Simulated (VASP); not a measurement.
# BP (I-4m2) in VASP: a series of runs

Aim: see how the results for BP move with the level of theory and the settings. Levels: r2SCAN, PBE. Tasks: dielectric tensor, G0W0 quasiparticle levels.

Program: VASP 6.6.1. These are calculated values, not measurements. Logs are shortened: lines on timing, memory, paths and dates and some standing lists are left out, and cuts for length are marked.

## 1. The cell of the first run

Symmetry: I-4m2, No. 119, tetragonal system. The conventional cell has a = 3.272 Å, b = 3.272 Å, c = 4.500 Å, α = 90.00°, β = 90.00°, γ = 90.00°. Within 2.6 Å of B (site symmetry -4m2) lie 4 P at 1.99 Å. Within 2.6 Å of P (site symmetry -4m2) lie 4 B at 1.99 Å.

## 2. Dielectric tensor, r2SCAN (epitaxial xy strain +2.0%)

Contents of INCAR:

```
ALGO = Normal
EDIFF = 1E-8
ENCUT = 520
ISIF = 2
ISMEAR = 0
LASPH = T
LCALCEPS = T
LCHARG = F
LMIXTAU = T
LREAL = F
LWAVE = F
METAGGA = R2SCAN
NELM = 100
PREC = Accurate
SIGMA = 0.01
```

Contents of KPOINTS:

```
k-points
0
Gamma
  8 8 8
```

Contents of POSCAR:

```
BP
1.0
    0.0000000000      2.3136819823      2.2498250669
    2.3136819823      0.0000000000      2.2498250669
    2.3136819823      2.3136819823      0.0000000000
B P
1 1
Direct
    0.0000000000      0.0000000000      0.0000000000
    0.2500000000      0.2500000000      0.2500000000
```

Potentials or basis: VASP PAW PBE potentials, release 64 (B, P).

Launch:

```bash
$ cat potpaw_PBE.64/B/POTCAR potpaw_PBE.64/P/POTCAR > POTCAR
$ mpirun -np 1 vasp_std > vasp.out
```

OUTCAR:

```text
EDIFF = 1E-8
   ENCUT = 520
   ISIF = 2
   ISMEAR = 0
   LASPH = T
   LREAL = F
   METAGGA = R2SCAN
   NELM = 100
   PREC = Accurate

 ion  position               nearest neighbor table
   1  0.000  0.000  0.000-   2 1.99   2 1.99   2 1.99   2 1.99
   2  0.250  0.250  0.250-   1 1.99   1 1.99   1 1.99   1 1.99

  LATTYP: Found a body centered tetragonal cell.
 ALAT       =     3.2720404384
 C/A-ratio  =     1.3751817004

  Lattice vectors:

 A1 = (   0.0000000000,  -2.3136819823,  -2.2498250669)
 A2 = (   0.0000000000,   2.3136819823,  -2.2498250669)
 A3 = (   2.3136819823,   0.0000000000,   2.2498250669)

Analysis of symmetry for initial positions (statically):
=====================================================================
 Subroutine PRICEL returns:
 Original cell was already a primitive cell.

 Routine SETGRP: Setting up the symmetry group for a
 body centered tetragonal supercell.

 Subroutine GETGRP returns: Found  8 space group operations
 (whereof  8 operations were pure point group operations)
 out of a pool of 16 trial point group operations.

The static configuration has the point symmetry D_2d.

Analysis of symmetry for dynamics (positions and initial velocities):
=====================================================================
 Subroutine PRICEL returns:
 Original cell was already a primitive cell.

 Routine SETGRP: Setting up the symmetry group for a
 body centered tetragonal supercell.

 Subroutine GETGRP returns: Found  8 space group operations
 (whereof  8 operations were pure point group operations)
 out of a pool of 16 trial point group operations.

The dynamic configuration has the point symmetry D_2d.

 Subroutine INISYM returns: Found  8 space group operations
 (whereof  8 operations are pure point group operations),
 and found     1 'primitive' translations

----------------------------------------------------------------------------------------

                                     Primitive cell

  volume of cell :      24.0872

  direct lattice vectors                    reciprocal lattice vectors
     0.000000000  2.313681982  2.249825067    -0.216105759  0.216105759  0.222239501
     2.313681982  0.000000000  2.249825067     0.216105759 -0.216105759  0.222239501
     2.313681982  2.313681982  0.000000000     0.216105759  0.216105759 -0.222239501

  length of vectors
     3.227202681  3.227202681  3.272040438     0.377880661  0.377880661  0.377880661

  position of ions in fractional coordinates (direct lattice)
     0.000000000  0.000000000  0.000000000
     0.250000000  0.250000000  0.250000000

  ion indices of the primitive-cell ions
   primitive index   ion index
                 1           1
                 2           2

----------------------------------------------------------------------------------------

 KPOINTS: k-points

Automatic generation of k-mesh.
 Grid dimensions read from file:
 generate k-points for:    8    8    8

 Generating k-lattice:

  Cartesian coordinates                     Fractional coordinates (reciprocal lattice)
    -0.027013220  0.027013220  0.027779938     0.125000000  0.000000000  0.000000000
     0.027013220 -0.027013220  0.027779938     0.000000000  0.125000000  0.000000000
     0.027013220  0.027013220 -0.027779938     0.000000000  0.000000000  0.125000000

  Length of vectors
     0.047235083  0.047235083  0.047235083

  Shift w.r.t. Gamma in fractional coordinates (k-lattice)
     0.000000000  0.000000000  0.000000000

 Subroutine IBZKPT returns following result:
 ===========================================

 Found     59 irreducible k-points:

 Following reciprocal coordinates:
            Coordinates               Weight
  0.000000  0.000000  0.000000      1.000000
  0.125000  0.000000  0.000000      8.000000
  0.250000  0.000000  0.000000      8.000000
  0.375000  0.000000  0.000000      8.000000
  0.500000  0.000000  0.000000      4.000000
  0.125000  0.125000  0.000000      2.000000
[... 16 lines left out ...]
  0.250000  0.000000  0.125000     16.000000
  0.375000  0.000000  0.125000     16.000000
 [... further k-points ...]
   k-points           NKPTS =     59   k-points in BZ     NKDIM =     59   number of bands    NBANDS=      8
   number of dos      NEDOS =    301   number of ions     NIONS =      2
   total plane-waves  NPLWV =  13824
   dimension x,y,z NGX =    24 NGY =   24 NGZ =   24
   dimension x,y,z NGXF=    48 NGYF=   48 NGZF=   48
   ions per type =               1   1
   NGX,Y,Z   is equivalent  to a cutoff of  12.36, 12.36, 12.19 a.u.
   NGXF,Y,Z  is equivalent  to a cutoff of  24.73, 24.73, 24.39 a.u.
 SYSTEM =  unknown system
   PREC   = accura    normal or accurate (medium, high low for compatibility)
   ISTART =      0    job   : 0-new  1-cont  2-samecut
   ICHARG =      2    charge: 1-file 2-atom 10-const
   ISPIN  =      1    spin polarized calculation?
   LNONCOLLINEAR =      F non collinear calculations
   LSORBIT =      F    spin-orbit coupling
   LASPH  =      T    aspherical Exc in radial PAW
   ENCUT  =  520.0 eV  38.22 Ry    6.18 a.u.   6.00  6.00  6.08*2*pi/ulx,y,z
   NELM   =    100;   NELMIN=  2; NELMDL= -5     # of ELM steps
   EDIFF  = 0.1E-07   stopping-criterion for ELM
   LREAL  =      F    real-space projection
   EDIFFG = 0.1E-06   stopping-criterion for IOM
   NSW    =      0    number of steps for IOM
   IBRION =     -1    ionic relax: 0-MD 1-quasi-New 2-CG
   NFREE  =      0    steps in history (QN), initial steepest desc. (CG)
   ISIF   =      2    stress and relaxation
   ISYM   =      2    0-nonsym 1-usesym 2-fastsym
   POTIM  = 0.5000    time-step for ionic-motion
   TEBEG  =    0.0;   TEEND  =   0.0 temperature during run
   PSTRESS=    0.0 pullay stress
   NELECT =       8.0000    total number of electrons
   NUPDOWN=      -1.0000    fix difference up-down
   EMIN   =  10.00;   EMAX   =-10.00  energy-range for DOS
   EFERMI =   0.00;   METHOD = LEGACY
   ISMEAR =     0;   SIGMA  =   0.01  broadening in eV -4-tet -1-fermi 0-gaus
   EFERMI_NEDOS =   21; number of points for ismear=-14 and -15
   IALGO  =     38    algorithm
   IMIX   =      4    mixing-type and parameters
     AMIX     =   0.40;   BMIX     =  1.00
     AMIX_MAG =   1.60;   BMIX_MAG =  1.00
  volume/ion in A,a.u.               =      12.04        81.27
  Fermi-wavevector in a.u.,A,eV,Ry     =   1.133730  2.142438 17.488149  1.285343
  Thomas-Fermi vector in A             =   2.270433
   LORBIT       =      0    0 simple, 1 ext, 2 COOP (PROOUT), +10 PAW based schemes
   METAGGA = R2SCAN    functional components
   LHFCALC =     F    Hartree Fock is set to
   AEXX    =    0.0000 exact exchange contribution
   IVDW    =     0    specifies the selected vdW correction
   LEPSILON=     F    determine dielectric tensor
   LRPA    =     F    only Hartree local field effects (RPA)
   LRPA       =     F
 non-spin polarized calculation
 Gauss-broadening in eV      SIGMA  =   0.01
  energy-cutoff  :      520.00
  volume of cell :       24.09
 maximum number of plane-waves:       664
   NGX = 11   NGY = 11   NGZ = 13

 number of electron       8.0000000 magnetization

 Free energy of the ion-electron system (eV)
  ---------------------------------------------------
  ext. energy  EPLUGINS =         0.00000000
  ---------------------------------------------------
  free energy    TOTEN  =       -17.28511178 eV

  energy without entropy =      -17.28511178  energy(sigma->0) =      -17.28511178

 E-fermi :   7.3141     XC(G=0): -11.3635

 val. band max:        7.2168523509   @ k =   0.0000   0.0000   0.0000
 cond. band min:   10000.0000000000   @ k =   0.0000   0.0000   0.0000
 fundamental gap:   9992.7831476491
 Fermi energy:         7.3140798144

 k-point     1 :       0.0000    0.0000    0.0000
  band No.  band energies     occupation
      1      -8.9491      2.00000
      2       6.9383      2.00000
      3       6.9388      2.00000
      4       7.2169      2.00000
      5   10000.0000      0.00000
      6   10000.0000      0.00000
      7   10000.0000      0.00000
      8   10000.0000      0.00000
[... 243 lines left out ...]
 k-point    24 :       0.3750    0.0000    0.1250
  band No.  band energies     occupation
      1      -6.7626      2.00000
      2       0.2620      2.00000
      3       4.5041      2.00000
      4       4.7877      2.00000
      5   10000.0000      0.00000
      6   10000.0000      0.00000
      7   10000.0000      0.00000
      8   10000.0000      0.00000

 [... further k-points ...]

------------------------ aborting loop because EDIFF is reached ----------------------------------------

            Ionic dipole moment: p[ion]=(     5.78420     5.78420     5.62456 ) |e| Angst

 Total electronic dipole moment: p[elc]=(     0.00141     0.00141     0.01121 ) |e| Angst

 MACROSCOPIC STATIC DIELECTRIC TENSOR (including local field effects)
 ------------------------------------------------------
           8.801708     0.000000     0.000000
           0.000000     8.801708     0.000000
           0.000000     0.000000     8.398963
 ------------------------------------------------------

 PIEZOELECTRIC TENSOR (including local field effects) (e Angst)
          XX          YY          ZZ          XY          YZ          ZX
  --------------------------------------------------------------------------------
  x    -0.00000     0.00000    -0.00000    -0.00000     0.01361     0.00000
  y     0.00000    -0.00000    -0.00000     0.00000     0.00000     0.01362
  z     0.00000     0.00000     0.00000     0.04515     0.00000     0.00000

 PIEZOELECTRIC TENSOR (including local field effects) (C/m^2)
          XX          YY          ZZ          XY          YZ          ZX
  --------------------------------------------------------------------------------
  x    -0.00000     0.00000    -0.00000    -0.00000     0.00906     0.00000
  y     0.00000    -0.00000    -0.00000     0.00000     0.00000     0.00906
  z     0.00000     0.00000     0.00000     0.03003     0.00000     0.00000

 BORN EFFECTIVE CHARGES (including local field effects) (in |e|, cummulative output)
 ---------------------------------------------------------------------------------
 ion    1
    1    -0.32221     0.00000     0.00000
    2     0.00000    -0.32221     0.00000
    3     0.00000     0.00000    -0.36307
 ion    2
    1     0.32221    -0.00000     0.00000
    2     0.00000     0.32221     0.00000
    3     0.00000     0.00000     0.36307

  FORCE on cell =-STRESS in cart. coord.  units (eV):
  Direction    XX          YY          ZZ          XY          YZ          ZX
  --------------------------------------------------------------------------------------
  -------------------------------------------------------------------------------------
  Total       -1.2049582     -1.2049582     -0.0677455      0.0000000     -0.0000000      0.0000000
  in kB      -80.1487007    -80.1487007     -4.5061448      0.0000000     -0.0000000      0.0000000
  external PRESSURE =     -54.9345154 kB  Pullay stress =       0.0000000 kB

 VOLUME and BASIS-vectors are now :
 -----------------------------------------------------------------------------
  energy-cutoff  :      520.00
  volume of cell :       24.09
      direct lattice vectors                 reciprocal lattice vectors
     0.000000000  2.313681982  2.249825067    -0.216105759  0.216105759  0.222239501
     2.313681982  0.000000000  2.249825067     0.216105759 -0.216105759  0.222239501
     2.313681982  2.313681982  0.000000000     0.216105759  0.216105759 -0.222239501

 POSITION                                       TOTAL-FORCE (eV/Angst)
 -----------------------------------------------------------------------------------
      0.00000      0.00000      0.00000        -0.000000     -0.000000      0.000000
      1.15684      1.15684      1.12491         0.000000      0.000000      0.000000
 -----------------------------------------------------------------------------------
    total drift:                                0.000000      0.000000      0.000000

  FREE ENERGIE OF THE ION-ELECTRON SYSTEM (eV)
  ---------------------------------------------------
  free  energy   TOTEN  =       -17.2851117788 eV

  energy  without entropy=      -17.2851117788  energy(sigma->0) =      -17.28511178
```

It took 18 min on 1 thread of Intel Xeon Platinum 8259CL at 2.50GHz (Skylake/Cascade Lake), shared host; peak memory 0.32 GiB.

Results:

```yaml
Band_gap_on_the_k_mesh: 1.08 eV (least direct gap 3.30 eV)
Electronic_dielectric_tensor_diagonal: 8.80, 8.80, 8.40
Born_charges_mean_of_the_diagonal: B -0.34; P +0.34 e
```

Mean-field levels at points of the mesh, in eV from the valence-band top:
```
           k point  band 2  band 3  band 4  band 5  band 6  band 7
(0.00, 0.00, 0.00)   -0.28   -0.28    0.00    3.30    3.47    3.47
(0.50, 0.00, 0.00)   -9.46   -2.19   -1.83    3.67    4.69    5.05
(0.50, 0.50, 0.00)   -8.98   -4.61   -4.61    1.20    1.49   12.57
(0.50, 0.00, 0.50)   -9.23   -4.34   -4.29    1.52    1.89   12.26
```

Electronic dielectric tensor:
```
8.80 0.00 0.00
0.00 8.80 0.00
0.00 0.00 8.40
```

Born effective charge tensors (e):
atom 1, B
```
-0.32  0.00  0.00
 0.00 -0.32  0.00
 0.00  0.00 -0.36
```
atom 2, P
```
0.32 0.00 0.00
0.00 0.32 0.00
0.00 0.00 0.36
```

Dipole moments of the cell (e·Å, modulo the quantum; the electronic one includes what the last applied field induces): ionic 5.784, 5.784, 5.625; electronic 0.001, 0.001, 0.011

Caveat: the cell differs from its parent crystal (epitaxial xy strain +2.0%); the PAW data sets were made with another functional, which shifts forces and pressure a little. A k mesh can miss the band edges.

(Part 1 of 2 ends here.)

Where the log of VASP gives a gap of about 10000 eV, its empty bands hold a placeholder energy. The results here don't use that gap.

Refining the calculation:

The output of one of the VASP runs behind these results (BP, r2SCAN, 8×8×8 mesh) holds a warning:

```
One or more components of EFIELD_PEAD are too large for comfort. In
all probability, you are too near to the onset of Zener tunneling.
Possible SOLUTIONS:
) Choose a smaller electric field.
) Use a less dense grid of k-points.
```

The finite field is too strong for this gap and k mesh. Near the onset of Zener tunnelling the polarised state is no longer stable, and the response needn't be linear. A weaker field also needs a tight EDIFF, as the signal shrinks with it.

The run was repeated with this line in the INCAR, all else as before:

```
EFIELD_PEAD = 0.002 0.002 0.002
```

The warning no longer appears.

|  | first run | second run |
| --- | --- | --- |
| electronic dielectric constant, mean of the diagonal | 8.67 | 8.63 |

Here the values hardly move, which could only be known by checking.

Both runs used VASP 6.6.1, the later one in a build with local bug fixes. The second took 9.1 min on one core of an Intel Xeon Platinum 8375C, on a shared host.
